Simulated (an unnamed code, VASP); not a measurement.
# Mo2C in two plane-wave programs, part 2 of 2

Wanted: the spread between two codes on one cell, functional and k mesh. The cell is taken from a series of runs on this material, whose earlier steps may have relaxed, scaled, displaced or heated it; both programs get it as it stands.

VASP 6.6.1 and the unnamed code.

So far: The starting structure; VASP: zone-centre phonons, PBEsol.

## 3. The unnamed code: zone-centre phonons, PBEsol

Level of this step: the unnamed code beside VASP: Kohn-Sham DFT, plane waves, PBEsol (unnamed code).

The unnamed code runs on its PAW soft_1 files.

The same cell, functional, mesh and smearing now go to the unnamed code, which takes its cutoff from its data sets.

File input.yaml:

```yaml
crystal:
  lattice:
    - [2.8711019592, 0.0, 0.0]
    - [-1.4355509796, 2.5633476634, 0.0]
    - [0.0, 0.0, 28.6]
  atoms:
    - { symbol: C, position: [0.0, 0.0, 0.3496503497] }
    - { symbol: Mo, position: [0.3302159503, 0.6604319005, 0.3921003656] }
    - { symbol: Mo, position: [0.6697840497, 0.3395680995, 0.3072003338] }
  periodic: [true, true, false]
kpoints:
  mp_grid: { grid: [18, 18, 1] }
hamiltonian:
  xc: pbesol
  pseudopotentials: { kind: paw, paw: { folder: soft_1 }, xc_functional: pbe }
scf:
  occupations: { method: methfessel_paxton, width: 0.2 }
output:
  eigenvalues: true
phonons:
  method: dfpt
```

Run with:

```bash
> dft run input.yaml --threads 4 --pin off --max-ram 16384MiB --backend cpu --events-out ev --progress --plain --runs-dir out
```

Numbers of over 12 decimals in the logs are rounded to 6 here.

The program printed:

```text
Warning: crystal.symmetry: narrowed to the stabiliser of the run's FFT grids — unitary ops 4 → 2. A phonons.method: dfpt run fills in the rows of the dynamical matrix that it does not solve by its symmetry operations, which is exact only for operations that map its FFT grids onto themselves: filled in by any other, the frequencies could depend on the order in which like atoms are typed, or, by more than the grids' own error, on where the crystal sits among the grids' points. Excluded: 2 operations. The run can therefore solve more perturbations, solve them on more k-points, or both, and cost more. [rest of the remark cut]
Engine: dft, aarch64-unknown-linux-gnu
Pseudopotentials: kind: paw
Pseudopotential: C, paw, valence charge 4, recommended cutoff 420 eV (normal), soft_1/C.paw
Pseudopotential: Mo, paw, valence charge 14, recommended cutoff 420 eV (normal), soft_1/Mo.paw
Functional definition: PBEsol
  exchange = pbesol_x
  correlation = pbesol_c
Crystal: 3 atoms, lattice volume = 210.485 Å³
Basis set: ecut = 420 eV, 4075 PW (Γ), exchange–correlation on 40×40×384 points (8 copies of the dense FFT grid, shifted against one another)
Bands: 20, of which v1, the nominal top of the filled ones, is band 16 counted from 1 (15 counted from 0)
Symmetry: 4 space group operations
k-points: 91 of 324 (irreducible under 2 space group operations, time reversal used)
Non-local potential: C, projectors of the file, l = 0: 2, l = 1: 2, l = 2: 1
Non-local potential: Mo, projectors of the file, l = 0: 3, l = 1: 2, l = 2: 2, l = 3: 1
PAW form: soft (Blöchl's): semilocal exchange-correlation on the pseudo side does not see the compensation charge
PAW frozen core: C, regenerated for the run's functional, and the local potential with it (the file was generated under x = pbe(κ = 0.804, μ = 0.219515), c = pbe(β = 0.066725))
PAW frozen core: Mo, regenerated for the run's functional, and the local potential with it (the file was generated under x = pbe(κ = 0.804, μ = 0.219515), c = pbe(β = 0.066725))
PAW one-centre angular grid: C, 110 points (default); XC on 64 Gauss nodes
PAW one-centre angular grid: Mo, 590 points (default); XC on 64 Gauss nodes
Initial density: superposition of atomic densities (neutral atoms: chi_scale 0, normalization atom)
Initial wavefunctions: pseudopotential atomic-orbital guess
Functional: x = pbesol(κ = 0.804, μ = 0.123457), c = pbesol(β = 0.046)
SCF iter   1: F=—  HF=-10044.073582 eV  |F-HF|=—  |Δ(HF+E_count)|=         —  Δρ=7.34e-2  dr2=2.20e1  ethr=3.10e-3  ⟨swp⟩=12.1  Hψ=33537  notcnv=0
automatic band count: the SCF goes on with 24 bands, as 20 were too few: they end inside the smearing window of the response
preconditioner: auto → LDOS  [metal: Δε(μ)=0.006 eV  Ē_g=9.242 eV  σ=0.200 eV  W_gap=0.02  n_scr=18 (ndim 8)  ℏωp=10.2 eV  f_vac=0.744  D(μ)=3.15/eV (n_scr^D=14)  β→1.0]
SCF iter   2: F=—  HF=-10039.674390 eV  |F-HF|=—  |Δ(HF+E_count)|=    4.40e0  S|Δr|=    0.00e0  Δρ=3.12e-2  dr2=2.44e0  ethr=3.10e-3  ⟨swp⟩=5.4  Hψ=7448  notcnv=0  defer=244
SCF iter   3: F=—  HF=-10039.168813 eV  |F-HF|=—  |Δ(HF+E_count)|=   5.06e-1  S|Δr|=    0.00e0  Δρ=8.35e-3  dr2=2.35e-1  ethr=3.10e-3  ⟨swp⟩=4.3  Hψ=6564  notcnv=0  defer=219
SCF iter   4: F=—  HF=-10039.101566 eV  |F-HF|=—  |Δ(HF+E_count)|=   6.72e-2  S|Δr|=    0.00e0  Δρ=1.74e-3  dr2=6.52e-3  ethr=7.35e-4  ⟨swp⟩=3.7  Hψ=5618  notcnv=0  defer=227
SCF iter   5: F=—  HF=-10039.101779 eV  |F-HF|=—  |Δ(HF+E_count)|=   2.13e-4  S|Δr|=    0.00e0  Δρ=4.38e-4  dr2=6.44e-4  ethr=2.04e-5  ⟨swp⟩=4.0  Hψ=4715  notcnv=0  defer=227
SCF iter   6: F=—  HF=-10039.101982 eV  |F-HF|=—  |Δ(HF+E_count)|=   2.03e-4  S|Δr|=    0.00e0  Δρ=1.12e-4  dr2=2.71e-5  ethr=2.01e-6  ⟨swp⟩=3.7  Hψ=3800  notcnv=0  defer=227
SCF iter   7: F=—  HF=-10039.102011 eV  |F-HF|=—  |Δ(HF+E_count)|=   2.91e-5  S|Δr|=    0.00e0  Δρ=2.33e-5  dr2=1.61e-6  ethr=8.46e-8  ⟨swp⟩=3.9  Hψ=4556  notcnv=0  defer=227
SCF iter   8: F=—  HF=-10039.102148 eV  |F-HF|=—  |Δ(HF+E_count)|=   1.37e-4  S|Δr|=    0.00e0  Δρ=7.70e-6  dr2=2.24e-7  ethr=5.04e-9  ⟨swp⟩=3.9  Hψ=4886  notcnv=0  defer=227
SCF iter   9: F=—  HF=-10039.102148 eV  |F-HF|=—  |Δ(HF+E_count)|=   2.25e-7  S|Δr|=    0.00e0  Δρ=2.26e-6  dr2=1.70e-8  ethr=6.99e-10  ⟨swp⟩=3.9  Hψ=4407  notcnv=0  defer=227
SCF iter  10: F=—  HF=-10039.102148 eV  |F-HF|=—  |Δ(HF+E_count)|=   9.98e-9  S|Δr|=    0.00e0  Δρ=3.79e-7  dr2=2.48e-10  ethr=5.32e-11  ⟨swp⟩=3.9  Hψ=4531  notcnv=0  defer=227
SCF iter  11: F=—  HF=-10039.102148 eV  |F-HF|=—  |Δ(HF+E_count)|=   3.48e-9  S|Δr|=    0.00e0  Δρ=1.08e-7  dr2=2.34e-11  ethr=1.00e-12  ⟨swp⟩=4.1  Hψ=4896  notcnv=0  defer=227
SCF iter  12: F=-10039.102148 eV  HF=-10039.102148 eV  |F-HF|=1.82e-12  |Δ(HF+E_count)|=  3.37e-10  S|Δr|=    0.00e0  Δρ=2.70e-8  dr2=9.49e-13  ethr=1.00e-12  ⟨swp⟩=24.9  Hψ=21719  notcnv=0
SCF 1 converged in 12 iterations: F = -10039.102148 eV  dr2 = 9.49e-13
  greatest PAW one-centre occupation: 0.999 electrons in one spin orbital (limit 2), on the Mo atom at site 2 (counted from 0), in its partial waves of l = 0
DFPT response loops at Γ: preconditioner auto → none (partly filled bands, converged f_vac=0.751); β = 0.50; Broyden in place of MSR1
SCF converged after 12 iterations
Stability not checked: this state was not tested for a lower state beside it, because cold or Methfessel-Paxton smearing, or corrected tetrahedra, fill the levels in a way that the test cannot read (fill_not_monotonic; see scf.lower_state_search)
Free energy (F): -10039.102148 eV
Harris-Foulkes:  -10039.102148 eV  (|F-HF|=1.82e-12)
Internal energy: -10039.108916 eV  (E = F + TS)
E sigma→0 (E₀):  -10039.103840 eV
Entropy (-TS):   0.006768 eV (2.256 meV/atom)
Fermi energy:    -5.082618 eV
Step filling:    the computed levels leave a gap of 0.0131 eV = 0.1 smearing widths at the electron count; against every level under it full and every level over it empty, smearing changes F+E_penalty+E_count by +2.708 meV and its σ→0 estimate by +1.016 meV
--- Per-component energies (eV) ---
  E_band       = -899.577052
  E_kinetic    = 931.320934
  E_local      = -73971.661090  (includes V_loc(G=0)·N_el)
  E_nonlocal   = 325.123378
  E_hartree    = 36319.762240
  E_xc         = -395.837665
  E_vxc        = -494.500602  (∫ρ·V_xc dr)
  E_paw        = -6404.706212  (= ΣΔE_a)
  E_vpaw       = -329.384257  (= ΣTr[D̂ρ^β])
  E_aug_tail   = 0.000125  (compensation charges beyond the density's cutoff)
  E_ewald      = 33156.449675
  E_core_change = 0.439700  (= ΣΔE_core)
  E_smearing   = 0.006768  (= −TS)
  E_closure    = -0.000000  (closes the sum)
  Σ components = -10039.102148   (vs F -10039.102148, Δ=0.00e0)
--- Band table (eV; the first three rows and the last of 91) ---
  k-point 0: bands = [... 12 lower, -7.6361, -6.5295, -6.0046, -5.7384, -5.6576, -4.6867, -4.6060, -4.0017, ... 4 higher]
  k-point 1: bands = [... 12 lower, -7.6035, -6.6684, -5.9299, -5.8289, -5.6180, -4.7164, -4.6547, -3.9273, ... 4 higher]
  k-point 2: bands = [... 12 lower, -7.5487, -6.9528, -6.1121, -5.7153, -5.5553, -4.7201, -4.6545, -3.7304, ... 4 higher]
  k-point 90: bands = [... 12 lower, -7.6657, -6.9216, -6.2760, -5.3953, -4.2070, -3.2008, -2.3258, -1.7996, ... 4 higher]
  ° read free of the cell's end (the report's vacuum.weakly_bound_levels)
--- Phonons (Γ-DFPT): 9 representative perturbations + reference, on 91 of 324 k-points (Σ response iterations 47) ---
  ASR residual: 1.721e-5 → 0.000e0 eV/Å²; symmetrization residual: 4.337e-6 eV/Å²
  The last average, over the group as it would stand without the narrowing to the FFT grids, took up to 1.415e-6 eV/Å² of the zone centre's force constants
  ASR residual per site (eV/Å²): 1.72e-5 1.40e-5 1.41e-5
  Γ frequencies (cm⁻¹): 0.00 0.00 0.00 143.81 160.39 195.40 615.56 633.13 688.24
  non-analytic LO–TO correction: not included (Born effective charges unavailable; polar crystals: no LO–TO splitting at Γ)
```

Wall time 1.7 min (4 threads of Arm Neoverse V2, shared host); peak memory 1.5 GiB.

In the SCF lines HF is the Harris–Foulkes energy and dr2 the Hartree energy of the density residual, in eV; the loop may stop once dr2 is under the threshold and the program's other checks hold. Hψ counts applications of the Hamiltonian.

## 4. Comparison

Known differences besides the potentials themselves: the unnamed code cuts the interaction across the vacuum, VASP repeats the sheet with a dipole correction (LDIPOL); the cutoff is 420 eV in the unnamed code and 600 eV in VASP; the unnamed code makes its cores anew for this functional, VASP keeps those of its PBE data sets. Total energies have different zeros and are not compared.

Both answers:

```csv
quantity,unnamed code,VASP,difference
frequency 1 of the sorted lists (cm⁻¹),0.0,-580.2,+580.2
```

That frequency is where the two lists differ most. Here are all the zone-centre modes by rising frequency (cm⁻¹; imaginary ones negative). Three are rigid translations and should lie at zero:

```csv
program,modes
unnamed code,"0.0, 0.0, 0.0, 143.8, 160.4, 195.4, 615.6, 633.1, 688.2"
VASP,"-580.2, -0.1, 0.0, 143.7, 160.6, 195.9, 618.8, 633.9, 750.5"
```

Not compared: the zone-centre modes one by one (VASP has an acoustic mode far from zero). Where the cell holds vacuum, a pressure given here is an average over it and none of the material.

## 5. What came out

| Quantity | Value |
| --- | --- |
| difference in frequency 1 of the sorted lists (zone-centre phonons, PBEsol) | 580 cm⁻¹ |

In words: The difference in frequency 1 of the sorted lists is 580 cm⁻¹ (zone-centre phonons, PBEsol). What causes the difference of the zone-centre phonons, PBEsol pair stays open here. Such differences can come from data sets, numerical settings and the points named under the comparisons, not from the functional's error against experiment.

## Rerun: the dipole correction in a response run

The run discussed here is shown in an earlier part, not in this one.

The input of VASP's phonon run of Mo2C at PBEsol combines linear response (IBRION = 8) with the dipole correction (LDIPOL). VASP doesn't warn of that, but in this version the combination can spoil the modes that move atoms along the normal. The modes show it: a free slab can be moved in any direction at no cost, so three of them must be zero, yet only two lie within 10 cm⁻¹ of zero.

The rerun leaves the dipole correction out. Changes to INCAR:

```diff
-LDIPOL = .TRUE.
-IDIPOL = 3
-DIPOL = 0.5 0.5 0.35
-LVHAR = .TRUE.
-KPAR = 2
+KPAR = 8
```

KPAR shares the k points among the ranks. Before and after:

| run | LDIPOL |
| --- | --- |
| first run | on |
| rerun | off |
| finite displacements | on |

The modes in cm⁻¹, with imaginary ones negative and each column sorted, so that a row need not be the same vibration throughout:

| no. | first run | rerun | finite displacements | unnamed code, unchanged |
| --- | --- | --- | --- | --- |
| 1 | -580.2 | -0.1 | 0.0 | 0.0 |
| 2 | -0.1 | 0.0 | 0.0 | 0.0 |
| 3 | 0.0 | 0.0 | 0.0 | 0.0 |
| 4 | 143.7 | 143.7 | 143.8 | 143.8 |
| 5 | 160.6 | 160.4 | 160.4 | 160.4 |
| 6 | 195.9 | 196.3 | 196.5 | 195.4 |
| 7 | 618.8 | 616.1 | 616.1 | 615.6 |
| 8 | 633.9 | 633.9 | 633.7 | 633.1 |
| 9 | 750.5 | 688.4 | 688.4 | 688.2 |

Finite displacements (IBRION = 6) are an independent check, and do work with the dipole correction. Row by row, the rerun and that check differ by at most 0.2 cm⁻¹. The first run was on 2 MPI ranks of Intel Xeon 6975P-C (Granite Rapids), shared host. The new runs used another build of VASP 6.6.1, on 8 MPI ranks of AMD EPYC (Zen 3) in a virtual machine, shared host.

Row by row, the first run and the rerun differ most at no. 1 (-580.2 against -0.1 cm⁻¹) and no. 9 (750.5 against 688.4 cm⁻¹). Row by row, the rerun and the unnamed code differ by at most 1.0 cm⁻¹. These values supersede the first ones. Other numbers and conclusions above still rest on the first settings, and may be off too.

[Lines on the potential files, build, host, timing and source positions are cut from VASP's logs without a mark.]

[Logs are printed without paths, hosts, clocks, repeated set-up lines and the standing remarks that a program may print on its own settings, such as how far it seeks lower states.]

[Hosts, paths, dates, database ids (printed as entryN), source tags and the programs' standing remarks are cut or masked in the printed files.]

[VASP runs that did not converge can be left out without a line of their own.]
